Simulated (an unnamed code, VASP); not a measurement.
**TiO2: VASP beside the unnamed code**

One calculation is typed for both programs; each brings its own data sets. How far apart do they land? The cell is taken from a series of runs on this material, whose earlier steps may have relaxed, scaled, displaced or heated it; both programs get it as it stands.

Main program and level: unnamed code; plane waves, with VASP 6.6.1 beside it; PBE.

## (1) The starting structure

The cell holds 3 atoms: 1 Ti and 2 O. Cell: a = 2.900 Å, b = 2.900 Å, c = 28.308 Å, α = 90.0°, β = 90.0°, γ = 120.0°. Vacuum lies along c.

## (2) the unnamed code: zone-centre phonons, PBE, pair 1

The unnamed code runs on its PAW soft_1 files.

Second derivatives magnify differences that forces hide, and they need a tight electronic threshold.

File input.yaml:

```yaml
crystal:
  lattice:
    - [2.8995945746, 0.0, 0.0]
    - [-1.4497972873, 2.5111225623, 0.0]
    - [0.0, 0.0, 28.308]
  atoms:
    - { symbol: Ti, position: [0.0, 0.0, 0.3532570298] }
    - { symbol: O, position: [0.3333333333, 0.6666666667, 0.3886704776] }
    - { symbol: O, position: [0.6666666667, 0.3333333333, 0.317843582] }
  periodic: [true, true, false]
kpoints:
  mp_grid: { grid: [9, 9, 1] }
hamiltonian:
  xc: pbe
  pseudopotentials: { kind: paw, paw: { folder: soft_1 } }
scf:
  occupations: { method: fixed }
output:
  eigenvalues: true
phonons:
  method: dfpt
```

The run is started by

```
dft run input.yaml --threads 4 --pin off --max-ram 16384MiB --backend cpu --events-out ev --progress --plain --runs-dir out
```

Numbers of over 12 decimals in the logs are rounded to 6 here.

Log:

```text
Warning: crystal.symmetry: narrowed to the stabiliser of the run's FFT grids — unitary ops 12 → 6. A phonons.method: dfpt run fills in the rows of the dynamical matrix that it does not solve by its symmetry operations, which is exact only for operations that map its FFT grids onto themselves: filled in by any other, the frequencies could depend on the order in which like atoms are typed, or, by more than the grids' own error, on where the crystal sits among the grids' points. Excluded: 6 operations. The run can therefore solve more perturbations, solve them on more k-points, or both, and cost more. [rest of the remark cut]
Engine: dft, aarch64-unknown-linux-gnu
Pseudopotentials: kind: paw
Pseudopotential: Ti, paw, valence charge 12, recommended cutoff 420 eV (normal), soft_1/Ti.paw
Pseudopotential: O, paw, valence charge 6, recommended cutoff 420 eV (normal), soft_1/O.paw
Functional definition: PBE
  parameter kappa = 0.804
  parameter beta = 0.066725
  exchange = pbe_x(kappa = kappa, mu = beta*pi^2/3)
  correlation = pbe_c(beta = beta)
Crystal: 3 atoms, lattice volume = 206.117 Å³
Basis set: ecut = 420 eV, 4019 PW (Γ), exchange–correlation on 40×40×384 points (8 copies of the dense FFT grid, shifted against one another)
Bands: 16, of which v1, the nominal top of the filled ones, is band 12 counted from 1 (11 counted from 0)
Symmetry: 12 space group operations
k-points: 25 of 81 (irreducible under 2 space group operations, time reversal used)
Non-local potential: Ti, projectors of the file, l = 0: 3, l = 1: 2, l = 2: 3, l = 3: 1
Non-local potential: O, projectors of the file, l = 0: 2, l = 1: 2, l = 2: 1
PAW form: soft (Blöchl's): semilocal exchange-correlation on the pseudo side does not see the compensation charge
PAW one-centre angular grid: Ti, 590 points (default); XC on 64 Gauss nodes
PAW one-centre angular grid: O, 110 points (default); XC on 64 Gauss nodes
Initial density: superposition of atomic densities (neutral atoms: chi_scale 0, normalization atom)
Initial wavefunctions: pseudopotential atomic-orbital guess
Functional: x = pbe(κ = 0.804, μ = 0.219515), c = pbe(β = 0.066725)
SCF iter   1: F=—  HF=-3642.452638 eV  |F-HF|=—  |Δ(HF+E_count)|=         —  Δρ=9.07e-2  dr2=1.74e1  ethr=3.10e-3  ⟨swp⟩=6.6  Hψ=2456  notcnv=0  defer=43
preconditioner: auto → none  [insulator: Δε(μ)=6.284 eV  Ē_g=13.407 eV  n_scr=16 (ndim 8)  ℏωp=10.3 eV  f_vac=0.798  ε∞_Penn≈1.6]
SCF iter   2: F=—  HF=-3645.124549 eV  |F-HF|=—  |Δ(HF+E_count)|=    2.67e0  Δρ=1.88e-1  dr2=8.33e1  ethr=3.10e-3  ⟨swp⟩=5.9  Hψ=1718  notcnv=0  defer=46  recentre
SCF iter   3: F=—  HF=-3639.359536 eV  |F-HF|=—  |Δ(HF+E_count)|=    5.77e0  Δρ=4.64e-2  dr2=5.21e0  ethr=3.10e-3  ⟨swp⟩=5.1  Hψ=1524  notcnv=0  defer=43
SCF iter   4: F=—  HF=-3638.331853 eV  |F-HF|=—  |Δ(HF+E_count)|=    1.03e0  Δρ=1.51e-2  dr2=5.01e-1  ethr=3.10e-3  ⟨swp⟩=3.7  Hψ=1196  notcnv=0  defer=41
SCF iter   5: F=—  HF=-3638.297315 eV  |F-HF|=—  |Δ(HF+E_count)|=   3.45e-2  Δρ=1.15e-2  dr2=3.42e-1  ethr=2.09e-3  ⟨swp⟩=3.4  Hψ=891  notcnv=0  defer=35
SCF iter   6: F=—  HF=-3638.260704 eV  |F-HF|=—  |Δ(HF+E_count)|=   3.66e-2  Δρ=7.80e-3  dr2=1.62e-1  ethr=1.42e-3  ⟨swp⟩=2.9  Hψ=814  notcnv=0  defer=41
SCF iter   7: F=—  HF=-3638.238135 eV  |F-HF|=—  |Δ(HF+E_count)|=   2.26e-2  Δρ=4.05e-3  dr2=4.31e-2  ethr=6.74e-4  ⟨swp⟩=2.6  Hψ=622  notcnv=0  defer=41
SCF iter   8: F=—  HF=-3638.232436 eV  |F-HF|=—  |Δ(HF+E_count)|=   5.70e-3  Δρ=3.45e-4  dr2=1.00e-4  ethr=1.79e-4  ⟨swp⟩=2.7  Hψ=795  notcnv=0  defer=46
SCF iter   9: F=—  HF=-3638.232682 eV  |F-HF|=—  |Δ(HF+E_count)|=   2.47e-4  Δρ=6.89e-4  dr2=1.37e-3  ethr=4.17e-7  ⟨swp⟩=3.8  Hψ=1081  notcnv=0  defer=49
SCF iter  10: F=—  HF=-3638.232462 eV  |F-HF|=—  |Δ(HF+E_count)|=   2.20e-4  Δρ=2.87e-4  dr2=1.30e-4  ethr=4.17e-7  ⟨swp⟩=3.2  Hψ=866  notcnv=0  defer=49
SCF iter  11: F=—  HF=-3638.232428 eV  |F-HF|=—  |Δ(HF+E_count)|=   3.46e-5  Δρ=4.70e-5  dr2=4.13e-6  ethr=4.17e-7  ⟨swp⟩=2.8  Hψ=805  notcnv=0  defer=48
SCF iter  12: F=—  HF=-3638.232422 eV  |F-HF|=—  |Δ(HF+E_count)|=   6.09e-6  Δρ=5.29e-6  dr2=8.35e-8  ethr=1.72e-8  ⟨swp⟩=2.6  Hψ=726  notcnv=0  defer=46
SCF iter  13: F=—  HF=-3638.232499 eV  |F-HF|=—  |Δ(HF+E_count)|=   7.75e-5  Δρ=1.75e-6  dr2=6.69e-9  ethr=3.48e-10  ⟨swp⟩=3.8  Hψ=963  notcnv=0  defer=45
SCF iter  14: F=—  HF=-3638.232499 eV  |F-HF|=—  |Δ(HF+E_count)|=   1.50e-9  Δρ=4.23e-7  dr2=3.11e-10  ethr=2.79e-11  ⟨swp⟩=2.8  Hψ=627  notcnv=0  defer=45
SCF iter  15: F=-3638.232499 eV  HF=-3638.232499 eV  |F-HF|=0.00e0  |Δ(HF+E_count)|=  3.91e-11  Δρ=5.00e-8  dr2=2.71e-12  ethr=1.00e-12  ⟨swp⟩=16.4  Hψ=3846  notcnv=0
SCF 1 converged in 15 iterations: F = -3638.232499 eV  dr2 = 2.71e-12
  greatest PAW one-centre occupation: 0.999 electrons in one spin orbital (limit 2), on the Ti atom at site 0 (counted from 0), in its partial waves of l = 0
DFPT response loops at Γ: preconditioner auto → none (the input reference at scf.mixing.eps_inf says where Resta's filter doesn't serve); β = 0.50; Broyden in place of MSR1
SCF converged after 15 iterations
Free energy (F): -3638.232499 eV
Harris-Foulkes:  -3638.232499 eV  (|F-HF|=0.00e0)
Internal energy: -3638.232499 eV  (E = F + TS)
E sigma→0 (E₀):  -3638.232499 eV
Fermi energy:    -8.561883 eV
--- Per-component energies (eV) ---
  E_band       = -601.652872
  E_kinetic    = 618.069185
  E_local      = -45232.266795  (includes V_loc(G=0)·N_el)
  E_nonlocal   = 162.129695
  E_hartree    = 22218.691565
  E_xc         = -260.815103
  E_vxc        = -330.114596  (∫ρ·V_xc dr)
  E_paw        = -1365.293489  (= ΣΔE_a)
  E_vpaw       = -256.855040  (= ΣTr[D̂ρ^β])
  E_aug_tail   = 0.001512  (compensation charges beyond the density's cutoff)
  E_ewald      = 20221.250931
  E_smearing   = -0.000000  (= −TS)
  E_closure    = -0.000000  (closes the sum)
  Σ components = -3638.232499   (vs F -3638.232499, Δ=0.00e0)
--- Band table (eV; the first three rows and the last of 25) ---
  k-point 0: bands = [... 8 lower, -11.9988, -9.2036, -8.5688, -8.5688, -5.5640, -5.5640, -3.8798, -1.3492]
  k-point 1: bands = [... 8 lower, -11.8720, -9.2378, -8.8930, -8.8428, -5.4320, -5.2611, -3.9139, -1.7349]
  k-point 2: bands = [... 8 lower, -11.5785, -10.4400, -9.3111, -8.5619, -5.3048, -4.7314, -4.0053, -2.1692]
  k-point 24: bands = [... 8 lower, -10.9583, -10.3641, -10.3308, -8.8806, -4.9234, -4.5040, -4.2124, -1.8519]
--- Phonons (Γ-DFPT): 6 representative perturbations + reference, on 25 of 81 k-points (Σ response iterations 31) ---
  ASR residual: 3.443e-5 → 0.000e0 eV/Å²; symmetrization residual: 5.446e-6 eV/Å²
  The last average, over the group as it would stand without the narrowing to the FFT grids, took up to 9.228e-7 eV/Å² of the zone centre's force constants
  ASR residual per site (eV/Å²): 3.38e-5 2.95e-5 3.44e-5
  Γ frequencies (cm⁻¹): 0.00 0.00 0.00 214.83 214.83 497.15 497.15 604.92 659.98
  non-analytic LO–TO correction: not included (Born effective charges unavailable; polar crystals: no LO–TO splitting at Γ)
```

Run time: 17 s. Hardware: 4 threads of Arm Neoverse V1, shared host; peak memory 0.7 GiB.

(Part 1 of 3 ends here.)

[Lines on the potential files, build, host, timing and source positions are cut from VASP's logs without a mark.]

[Logs are printed without paths, hosts, clocks, repeated set-up lines and the standing remarks that a program may print on its own settings, such as how far it seeks lower states.]

[Hosts, paths, dates, database ids (printed as entryN), source tags and the programs' standing remarks are cut or masked in the printed files.]

[VASP runs that did not converge can be left out without a line of their own.]
